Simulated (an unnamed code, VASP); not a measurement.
# AlAs in two plane-wave programs, part 2 of 2

Wanted: the spread between two codes on one cell, functional and k mesh. The cell is taken from a series of runs on this material, whose earlier steps may have relaxed, scaled, displaced or heated it; both programs get it as it stands.

VASP 6.6.1 and the unnamed code.

So far: Set-up; the unnamed code: zone-centre phonons, PBEsol; VASP: zone-centre phonons, PBEsol.

## Step 3: VASP: zone-centre phonons, PBEsol (continued)

Level of this step: PBEsol; plane waves and PAW (Al, As) (VASP).

Numbers of over 12 decimals in the logs are rounded to 6 here.

OUTCAR, selected parts (step 3):

```text
ion  position               nearest neighbor table
   1  0.333  0.667  0.412-   2 2.39   2 2.39   2 2.39
   2  0.667  0.333  0.398-   1 2.39   1 2.39   1 2.39

  LATTYP: Found a hexagonal cell.
 ALAT       =     4.1069468930
 C/A-ratio  =     6.0141999991

 Subroutine GETGRP returns: Found  6 space group operations
 (whereof  6 operations were pure point group operations)

The static configuration has the point symmetry C_3v.

 Found     12 irreducible k-points:

   k-points           NKPTS =     12   k-points in BZ     NKDIM =     12   number of bands    NBANDS=     10

   dimension x,y,z NGX =    30 NGY =   30 NGZ =  180
   dimension x,y,z NGXF=    60 NGYF=   60 NGZF=  360

   ENCUT  =  500.0 eV  36.75 Ry    6.06 a.u.   7.49  7.49 45.03*2*pi/ulx,y,z

   NELECT =       8.0000    total number of electrons

 k-points in reciprocal lattice and weights: Automatic mesh
   0.00000000  0.00000000  0.00000000       0.012
   0.11111111  0.00000000  0.00000000       0.074
   0.22222222  0.00000000  0.00000000       0.074
   0.33333333 -0.00000000  0.00000000       0.074
   0.44444444  0.00000000  0.00000000       0.074
   0.11111111  0.11111111  0.00000000       0.074
   0.22222222  0.11111111  0.00000000       0.148
   0.33333333  0.11111111  0.00000000       0.148
   0.44444444  0.11111111  0.00000000       0.074
   0.22222222  0.22222222  0.00000000       0.074
   0.33333333  0.22222222  0.00000000       0.148
   0.33333333  0.33333333  0.00000000       0.025

 dipolmoment           0.000000      0.000000     -0.046701 electrons x Angstroem

 average (electrostatic) potential at core
       1 -84.2368       2 -57.2773

  Total       -1.1624894     -1.1624894      0.0004502      0.0000000     -0.0000000      0.0000000
  in kB       -5.1621879     -5.1621879      0.0019994      0.0000000     -0.0000000      0.0000000
  external PRESSURE =      -3.4407921 kB  Pullay stress =       0.0000000 kB

  energy-cutoff  :      500.00
  volume of cell :      360.80
      direct lattice vectors                 reciprocal lattice vectors
     4.106946893  0.000000000  0.000000000     0.243489879  0.140578947  0.000000000
    -2.053473446  3.556720341  0.000000000     0.000000000  0.281157894  0.000000000
     0.000000000  0.000000000 24.700000000     0.000000000  0.000000000  0.040485830

 POSITION                                       TOTAL-FORCE (eV/Angst)
 -----------------------------------------------------------------------------------
     -0.00000      2.37115     10.16596         0.000000     -0.000000      0.005172
      2.05347      1.18557      9.83404        -0.000000      0.000000     -0.005172
 -----------------------------------------------------------------------------------
    total drift:                               -0.000000      0.000000     -0.000055

 Eigenvectors and eigenvalues of the dynamical matrix
 ----------------------------------------------------

   1 f  =   11.830769 THz    74.334915 2PiTHz  394.631983 cm-1    48.928108 meV
             X         Y         Z           dx          dy          dz
     -0.000000  2.371147 10.165965     0.000000   -0.857476    0.000000
      2.053473  1.185573  9.834035     0.000000    0.514525    0.000000

   2 f  =   11.830769 THz    74.334915 2PiTHz  394.631983 cm-1    48.928108 meV
             X         Y         Z           dx          dy          dz
     -0.000000  2.371147 10.165965     0.857476    0.000000    0.000000
      2.053473  1.185573  9.834035    -0.514525    0.000000    0.000000

   3 f  =    4.006041 THz    25.170696 2PiTHz  133.627133 cm-1    16.567645 meV
             X         Y         Z           dx          dy          dz
     -0.000000  2.371147 10.165965     0.000000    0.000000   -0.255234
      2.053473  1.185573  9.834035     0.000000    0.000000    0.966879

   4 f/i=    0.000481 THz     0.003023 2PiTHz    0.016049 cm-1     0.001990 meV
             X         Y         Z           dx          dy          dz
     -0.000000  2.371147 10.165965     0.000000   -0.514525    0.000000
      2.053473  1.185573  9.834035     0.000000   -0.857476    0.000000

   5 f/i=    0.000481 THz     0.003023 2PiTHz    0.016049 cm-1     0.001990 meV
             X         Y         Z           dx          dy          dz
     -0.000000  2.371147 10.165965    -0.514525   -0.000000    0.000000
      2.053473  1.185573  9.834035    -0.857476    0.000000    0.000000

   6 f/i=    3.901767 THz    24.515525 2PiTHz  130.148938 cm-1    16.136405 meV
             X         Y         Z           dx          dy          dz
     -0.000000  2.371147 10.165965     0.000000    0.000000    0.966879
      2.053473  1.185573  9.834035     0.000000    0.000000    0.255234

 ELASTIC MODULI CONTR FROM IONIC RELAXATION (kBar)
 Direction    XX          YY          ZZ          XY          YZ          ZX
 --------------------------------------------------------------------------------
 XX         -31.8009     24.7812     -0.2835      0.0000    -11.4101      0.0000
 YY          24.7812    -31.8009     -0.2835     -0.0000     11.4101     -0.0000
 ZZ          -0.2835     -0.2835     -0.0229     -0.0000      0.0000     -0.0000
 XY           0.0000     -0.0000     -0.0000    -28.2911      0.0000    -12.9794
 YZ         -11.4101     11.4101      0.0000      0.0000     -4.6018      0.0000
 ZX           0.0000     -0.0000     -0.0000    -12.9794      0.0000     -5.9547
 --------------------------------------------------------------------------------

 vacuum level on the upper side and lower side of the slab         0.859         1.437
```

The gap is read on the k-mesh alone, so it is an upper bound where the band edges lie off the mesh. Energies printed during the response cycles are not total energies of the cell. The PAW data sets were made with PBE, which is usual practice but a small mismatch for other functionals.

## Step 4: Side by side

Known differences besides the potentials themselves: fixed occupations in the unnamed code, narrow Gaussian smearing in VASP; the unnamed code cuts the interaction across the vacuum, VASP repeats the sheet with a dipole correction (LDIPOL); the data sets hold 18 valence electrons in the unnamed code (on its PAW soft_1 files) and 8 in VASP; the cutoff is 420 eV in the unnamed code and 500 eV in VASP; the unnamed code makes its cores anew for this functional, VASP keeps those of its PBE data sets. Total energies have different zeros and are not compared.

The two programs side by side:

| quantity | unnamed code | VASP | difference |
| --- | --- | --- | --- |
| frequency 1 of the sorted lists (cm⁻¹) | 0.0 | -130.1 | +130.1 |

That frequency is where the two lists differ most. Here are all the zone-centre modes by rising frequency (cm⁻¹; imaginary ones negative). Three are rigid translations and should lie at zero:

| program | modes |
| --- | --- |
| unnamed code | 0.0, 0.0, 0.0, 99.7, 391.9, 391.9 |
| VASP | -130.1, 0.0, 0.0, 133.6, 394.6, 394.6 |

Not compared: the zone-centre modes one by one (VASP has an acoustic mode far from zero). Where the cell holds vacuum, a pressure given here is an average over it and none of the material.

## Step 5: Other set-ups

Further runs change the set-up of one program: the unnamed code's method, potentials or start, or VASP's data sets, cutoff or form of LDA. The table gives that difference for each run.

| run | frequency 1 of the sorted lists (cm⁻¹) |
| --- | --- |
| as above | 130 |
| VASP with the data sets Al and As_d and a cutoff of 600 eV | 182 |

## Step 6: Outcome

```
difference in frequency 1 of the sorted lists (zone-centre phonons, PBEsol) : 130 cm⁻¹
```

The difference in frequency 1 of the sorted lists is 130 cm⁻¹ (zone-centre phonons, PBEsol). The data sets hold unlike numbers of valence electrons (18 in the unnamed code and 8 in VASP), so part of the differences may come from the potentials. Zone-centre phonons, PBEsol, VASP with the data sets Al and As_d and a cutoff of 600 eV: the difference in frequency 1 of the sorted lists goes from 130 to 182 cm⁻¹. How closely two codes agree says nothing of how well the functional describes the real material.

## Rerun: the dipole correction in a response run

The input of VASP's phonon run of AlAs at PBEsol with ENCUT = 500 combines linear response (IBRION = 8) with the dipole correction (LDIPOL). VASP doesn't warn of that, but in this version the combination can spoil the modes that move atoms along the normal. The modes show it: a free slab can be moved in any direction at no cost, so three of them must be zero, yet only two lie within 10 cm⁻¹ of zero.

The rerun leaves the dipole correction out. Changes to INCAR:

```diff
-LDIPOL = .TRUE.
-IDIPOL = 3
-DIPOL = 0.5 0.5 0.405
-LVHAR = .TRUE.
```

The runs side by side:

| run | LDIPOL |
| --- | --- |
| first run | on |
| rerun | off |
| finite displacements | on |

The modes in cm⁻¹, with imaginary ones negative and each column sorted, so that a row need not be the same vibration throughout:

| no. | first run | rerun | finite displacements | unnamed code, unchanged |
| --- | --- | --- | --- | --- |
| 1 | -130.1 | -0.1 | -0.1 | 0.0 |
| 2 | 0.0 | 0.0 | 0.0 | 0.0 |
| 3 | 0.0 | 0.0 | 0.0 | 0.0 |
| 4 | 133.6 | 97.4 | 98.1 | 99.7 |
| 5 | 394.6 | 394.6 | 394.6 | 391.9 |
| 6 | 394.6 | 394.6 | 394.6 | 391.9 |

Finite displacements (IBRION = 6) are an independent check, and do work with the dipole correction. Row by row, the rerun and that check differ by at most 0.7 cm⁻¹. The first run was on 2 MPI ranks of AMD EPYC 9R45 (Zen 5), shared host. The new runs used another build of VASP 6.6.1, on 2 MPI ranks of AMD EPYC (Zen 4) in a virtual machine, shared host.

The same test was made on these other runs of the study (modes are numbered from the lowest):

| run | quantity | first | rerun |
| --- | --- | --- | --- |
| PBEsol phonon run, Al + As_d | mode 1 (cm⁻¹) | -182.4 | -0.5 |
|  | mode 4 (cm⁻¹) | 252.7 | 99.8 |

The run with the data sets Al and As_d had the dipole correction on too, so the difference in frequency given for it above doesn't measure what the data sets change. Row by row, its rerun and the unnamed code differ by at most 0.6 cm⁻¹.

Row by row, the first run and the rerun differ most at no. 1 (-130.1 against -0.1 cm⁻¹) and no. 4 (133.6 against 97.4 cm⁻¹). Row by row, the rerun and the unnamed code differ by at most 2.7 cm⁻¹. The new values replace the first ones. Whatever else rests on the first run is still printed as it gave it, and may be off too.

[Lines on the potential files, build, host, timing and source positions are cut from VASP's logs without a mark.]

[Logs are printed without paths, hosts, clocks, repeated set-up lines and the standing remarks that a program may print on its own settings, such as how far it seeks lower states.]

[Hosts, paths, dates, database ids (printed as entryN), source tags and the programs' standing remarks are cut or masked in the printed files.]

[VASP runs that did not converge can be left out without a line of their own.]
